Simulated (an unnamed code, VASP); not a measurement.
# PtSe2 in two plane-wave programs, part 2 of 2

Aim: how closely do two programs agree when they are given the same cell, functional and k mesh? The structure shown is the start of the unnamed-code relaxation below; VASP solves that cell, so the two are compared at the walk's first step.

VASP 6.6.1 and the unnamed code.

So far. Step 3 (VASP: single point, PBE, start cell, pair 1): The run ends at a pressure of -1.95 GPa, with forces up to 1.6 eV/Å.

## (6) VASP: single point, PBE, start cell, pair 2

Level of this step: PBE; plane waves and PAW (Pt, Se) (VASP).

The same cell, functional, mesh and smearing now go to VASP, with its own data sets.

File INCAR:

```
SYSTEM = PtSe2
PREC = Accurate
ENCUT = 400
EDIFF = 1E-06
NELM = 120
ISMEAR = 0
SIGMA = 0.1
LREAL = .FALSE.
ALGO = Normal
GGA = PE
NBANDS = 17
LASPH = .TRUE.
LORBIT = 11
LWAVE = .FALSE.
LCHARG = .FALSE.
ISIF = 2
LDIPOL = .TRUE.
IDIPOL = 3
DIPOL = 0.5 0.5 0.328
LVHAR = .TRUE.
GGA_COMPAT = .FALSE.
NELMDL = -8
KPAR = 2
```

File POSCAR:

```
PtSe2
1.0
    3.6241310000      0.0000000000      0.0000000000
   -1.8120650000      3.1385890000      0.0000000000
    0.0000000000      0.0000000000     30.4600000000
Pt Se
1 2
Direct
    0.3333332945      0.6666667729      0.3282994091
    0.6666664296      0.3333332271      0.3770101116
    0.6666664296      0.3333332271      0.2795887065
```

File KPOINTS:

```
Automatic mesh
0
Gamma
15 15 1
0 0 0
```

Potentials, in the order of the species: Pt and Se (PBE family, release 64).

Started as:

```
> mpirun -np 2 vasp_std
```

Numbers of over 12 decimals in the logs are rounded to 6 here.

The program printed:

```text
[... set-up lines as in an earlier step ...]
 entering main loop
       N       E                     dE             d eps       ncg     rms          rms(c)
DAV:   1     0.160152551846E+03    0.16015E+03   -0.59491E+03   918   0.735E+02
DAV:   2     0.395495699140E+01   -0.15620E+03   -0.14807E+03  1542   0.149E+02
DAV:   3    -0.132069695760E+02   -0.17162E+02   -0.16971E+02  1130   0.632E+01
DAV:   4    -0.135113105433E+02   -0.30434E+00   -0.30107E+00  1237   0.964E+00
[...]
DAV:  22    -0.129388163470E+02   -0.13448E-05   -0.30919E-08   919   0.856E-04    0.355E-04
DAV:  23    -0.129388178730E+02   -0.15261E-05   -0.50172E-08   877   0.586E-04    0.267E-04
DAV:  24    -0.129388182290E+02   -0.35600E-06   -0.55427E-09   980   0.266E-04
   1 F= -.12938818E+02 E0= -.12934244E+02  d E =-.914854E-02
```

OUTCAR, selected parts (step 6):

```text
  Total        0.0120097      0.0120097     -0.0986225      0.0000000      0.0000000      0.0000000
  in kB        0.0555362      0.0555361     -0.4560564      0.0000000      0.0000000      0.0000000
  external PRESSURE =      -0.1149947 kB  Pullay stress =       0.0000000 kB

 POSITION                                       TOTAL-FORCE (eV/Angst)
 -----------------------------------------------------------------------------------
      0.00000      2.09239     10.00000         0.000000      0.000000      0.000000
      1.81207      1.04620     11.48373        -0.000000      0.000000     -0.023995
      1.81207      1.04620      8.51627         0.000000      0.000000      0.023995
 -----------------------------------------------------------------------------------
    total drift:                                0.000545      0.000136      0.000042

  FREE ENERGIE OF THE ION-ELECTRON SYSTEM (eV)
  ---------------------------------------------------
  free  energy   TOTEN  =       -12.9388182290 eV

  energy  without entropy=      -12.9296696863  energy(sigma->0) =      -12.93424396

[... 3 further parts left out ...]
[key lines of the parts left out:]
E-fermi :  -2.7812
```

The run ends at a pressure of -0.01 GPa, with forces up to 0.024 eV/Å.

## (7) Comparison

What differs besides the data sets and the points named for the pairs above, as far as they apply: the data sets hold 50 valence electrons in the unnamed code (on its PAW soft_1 files) and 22 in VASP; the cutoff is 420 eV in the unnamed code and 400 eV in VASP. Total energies have different zeros and are not compared.

With vacuum in the cell, a pressure given here is an average over mostly empty space and none of the material.

## (8) the unnamed code: relaxation, PBE

The two programs are compared at the cell with which this relaxation starts, whose forces are those of its first step.

The structure compared here is the start of the unnamed-code relaxation; VASP solves that cell, so the two are compared at the walk's first step.

File input.yaml:

```yaml
crystal:
  lattice:
    - [3.6318837562, 0.0, 0.0]
    - [-1.8159418781, 3.1453035964, 0.0]
    - [0.0, 0.0, 30.46]
  atoms:
    - { symbol: Pt, position: [0.3333333333, 0.6666666667, 0.3282994091] }
    - { symbol: Se, position: [0.6666666667, 0.3333333333, 0.3767816303] }
    - { symbol: Se, position: [0.6666666667, 0.3333333333, 0.2798171878] }
  periodic: [true, true, false]
kpoints:
  mp_grid: { grid: [15, 15, 1] }
hamiltonian:
  xc: pbe
  pseudopotentials: { kind: paw, paw: { folder: soft_1 } }
scf:
  occupations: { method: methfessel_paxton, width: 0.2 }
output:
  forces: true
  stress: true
  eigenvalues: true
  write_density: true
  write_potential: true
  elf: true
  volumetric_format: npy
relax:
  adjacent_minimum: "off"
  f_tol: 0.001
  max_steps: 60
  cell: { stress_2d_tol: 0.002 }
```

Started as:

```
> dft run input.yaml --threads 4 --pin off --max-ram 16384MiB --backend cpu --events-out ev --progress --plain --runs-dir out
```

The program printed:

```text
[...]
Crystal: 3 atoms, lattice volume = 347.956 Å³
Basis set: ecut = 420 eV, 6701 PW (Γ), exchange–correlation on 50×50×432 points (8 copies of the dense FFT grid, shifted against one another)
Bands: 30, of which v1, the nominal top of the filled ones, is band 25 counted from 1 (24 counted from 0)
Symmetry: 12 space group operations
[...]
° read free of the cell's end (the report's vacuum.weakly_bound_levels)
--- Relaxed structure (4 steps of the walk, 4 accepted, 1 SCFs on fresh bases) ---
[...]
cell:  # Å, volume = 348.6785 Å³
    - [3.635652, 0, 0]
    - [-1.817826, 3.148567, 0]
    - [0, 0, 30.46]
  atoms:
    - { symbol: Pt, position: [0.333333, 0.666667, 0.328299] }
    - { symbol: Se, position: [0.666667, 0.333333, 0.376669] }
    - { symbol: Se, position: [0.666667, 0.333333, 0.279930] }
[key lines of the parts left out:]
SCF converged after 8 iterations
Free energy (F): -23462.706953 eV
Fermi energy:    -4.714707 eV
P = ½ c Tr σ = -0.0001 N/m
```

It took 42 s on 4 threads of Arm Neoverse V1, shared host; peak memory 0.77 GiB.

## (9) VASP: single point, PBE, start cell, pair 3

The same cell, functional, mesh and smearing now go to VASP, with its own data sets.

INCAR, as its differences from that of step 6:

```diff
@@ -5,4 +5,4 @@
 NELM = 120
-ISMEAR = 0
-SIGMA = 0.1
+ISMEAR = 1
+SIGMA = 0.2
 LREAL = .FALSE.
```

File POSCAR:

```
PtSe2
1.0
    3.6318840000      0.0000000000      0.0000000000
   -1.8159420000      3.1453040000      0.0000000000
    0.0000000000      0.0000000000     30.4600000000
Pt Se
1 2
Direct
    0.3333332803      0.6666665607      0.3282994091
    0.6666667197      0.3333334393      0.3767816152
    0.6666667197      0.3333334393      0.2798172029
```

KPOINTS is that of step 6.

Started as:

```
> mpirun -np 2 vasp_std
```

The program printed:

```text
[... set-up lines as in an earlier step ...]
 entering main loop
       N       E                     dE             d eps       ncg     rms          rms(c)
DAV:   1     0.158473052343E+03    0.15847E+03   -0.59063E+03   918   0.732E+02
DAV:   2     0.374868529375E+01   -0.15472E+03   -0.14705E+03  1544   0.147E+02
DAV:   3    -0.132342663038E+02   -0.16983E+02   -0.16706E+02  1148   0.629E+01
DAV:   4    -0.135037664861E+02   -0.26950E+00   -0.26858E+00  1224   0.928E+00
[...]
DAV:  22    -0.129332788052E+02   -0.13602E-05   -0.30246E-08   930   0.838E-04    0.400E-04
DAV:  23    -0.129332803904E+02   -0.15853E-05   -0.53022E-08   877   0.663E-04    0.311E-04
DAV:  24    -0.129332807295E+02   -0.33907E-06   -0.52760E-09   975   0.312E-04
   1 F= -.12933281E+02 E0= -.12933584E+02  d E =0.911149E-03
```

Hardware: 2 MPI ranks of Intel Xeon Platinum 8488C (Sapphire Rapids), shared host.

Parts of OUTCAR (step 9):

```text
  Total       -0.0064898     -0.0064898     -0.0599786      0.0000000      0.0000000      0.0000000
  in kB       -0.0298827     -0.0298827     -0.2761736      0.0000000      0.0000000      0.0000000
  external PRESSURE =      -0.1119797 kB  Pullay stress =       0.0000000 kB

 POSITION                                       TOTAL-FORCE (eV/Angst)
 -----------------------------------------------------------------------------------
     -0.00000      2.09687     10.00000         0.000000     -0.000000     -0.000000
      1.81594      1.04843     11.47677        -0.000000      0.000000     -0.011083
      1.81594      1.04843      8.52323        -0.000000      0.000000      0.011083
 -----------------------------------------------------------------------------------
    total drift:                                0.000000     -0.000132      0.000037

  FREE ENERGIE OF THE ION-ELECTRON SYSTEM (eV)
  ---------------------------------------------------
  free  energy   TOTEN  =       -12.9332807295 eV

  energy  without entropy=      -12.9341918785  energy(sigma->0) =      -12.93358445

[... 1 part as in an earlier step ...]

[... 2 further parts left out ...]
[key lines of the parts left out:]
E-fermi :  -2.7831
```

The run ends at a pressure of -0.01 GPa, with forces up to 0.011 eV/Å.

## (10) Differences

What differs besides the data sets and the points named for the pairs above, as far as they apply: the data sets hold 50 valence electrons in the unnamed code (on its PAW soft_1 files) and 22 in VASP. Total energies have different zeros and are not compared.

With vacuum in the cell, a pressure given here is an average over mostly empty space and none of the material.

## (11) Outcome

```yaml
r_m_s_force_difference_single_point_pbe_start_cell_pair_1: 0.30 % of the r.m.s. force
r_m_s_force_difference_single_point_pbe_start_cell_pair_2: 0.69 meV/Å
r_m_s_force_difference_single_point_pbe_start_cell_pair_3: 0.73 meV/Å
```

What this shows: The r.m.s. force difference is 0.30 % of the r.m.s. force (single point, PBE, start cell, pair 1), within the 3 % picked in this series as the mark of a large difference. The data sets hold unlike numbers of valence electrons (50 in the unnamed code and 22 in VASP), so part of the differences comes from the potentials. 4 further runs of this series are not shown here. Such differences can come from data sets, numerical settings and the points named under the comparisons, not from the functional's error against experiment.

[Lines on the potential files, build, host, timing and source positions are cut from VASP's logs without a mark.]

[Logs are printed without paths, hosts, clocks, repeated set-up lines and the standing remarks that a program may print on its own settings, such as how far it seeks lower states.]

[Hosts, paths, dates, database ids (printed as entryN), source tags and the programs' standing remarks are cut or masked in the printed files.]
